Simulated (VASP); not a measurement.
Runs of VASP 6.6.1 on ZrPdSe3. The structure is that of space group Pm-3m (No. 221), or close to it. The cells are those of the table. The cell was built from a structure type or drawn by symmetry, and may not be a known phase.

```tsv
task	spin	cell	k mesh	gap on the mesh (eV)	pressure (GPa)	moment (μB)	relaxed volume (Å³/atom)
single point	off	a = 4.856 Å, 5 atoms	4 × 4 × 4	none	-0.1	-	-
single point	collinear	a = 4.856 Å, 5 atoms	4 × 4 × 4	none	0.1	0.55	-
single point	collinear	a = 4.716 Å, 5 atoms	4 × 4 × 4	none	(a)	(b)	-
single point	off	a = 4.716 Å, 5 atoms	4 × 4 × 4	none	9.0	-	-
single point	off	a = 4.858 Å, 5 atoms	8 × 8 × 8	none	0.1	-	-
relaxation of cell and atoms	off	relaxed from a = 4.716 Å, 5 atoms	4 × 4 × 4	-	-0.1	-	22.91
relaxation of cell and atoms	off	relaxed from a = 4.856 Å, 5 atoms	8 × 8 × 8	-	0.0	-	22.95
```

Alike in all rows: level PBE; potentials or basis VASP PAW PBE potentials, release 64 (Zr_sv, Pd, Se); cutoff (eV) 500; smearing gaussian 0.1 eV.

Problem. Estimate the missing entries.

Solution. (a) 9.2; (b) 0.52.

Caveats: the cell stands under pressure (at least some runs); the highest band isn't always empty, so the run may have too few bands (at least some runs).

A k mesh can miss the band edges, and the runs leave out spin-orbit coupling on Pd, Se, Zr.

A gap of «none» marks levels without a gap at the run's occupations.

Wall times with 5 atoms in the input: PBE single point (5 runs), 27 to 72 s each; PBE cell relaxation (2 runs), 82 s to 2.7 min each. They ran on one MPI rank of AMD EPYC 7R13 (Zen 3). Launch command: `mpirun -np 1 vasp_std > vasp.out`. The times give a sense of scale, and aren't a controlled comparison. The hosts were shared with other jobs, which can slow a run.

A second look at the settings:

The output of one of the VASP runs behind these results (ZrPdSe3, PBE, 4×4×4 mesh) holds a warning:

```
Your highest band is occupied at some k-points! Unless you are
performing a calculation for an insulator or semiconductor, without
unoccupied bands, you have included TOO FEW BANDS!! Please increase
the parameter NBANDS in file INCAR to ensure that the highest band
is unoccupied at all k-points. It is always recommended to include
a few unoccupied bands to accelerate the convergence of
molecular-dynamics runs (even for insulators or semiconductors),
since the presence of unoccupied bands improves wavefunction
prediction and helps to suppress 'band-crossings'.
```

With 24 bands the highest one wasn't always empty. A run without an empty band can't tell whether further states should be occupied, and if they should, its results are off.

The run was repeated with this line in the INCAR, and nothing else changed:

```
NBANDS = 34
```

The warning no longer appears.

|  | first run | second run |
| --- | --- | --- |
| relaxed volume per atom (Å³) | 22.91 | 22.90 |
| relaxed length of the first cell vector (Å) | 4.856 | 4.856 |

Here the values hardly move, which could only be known by checking.

Both runs used VASP 6.6.1, the later one in a build with local bug fixes. The second took 97 s on one core of an Intel Xeon Platinum 8375C, on a shared host.
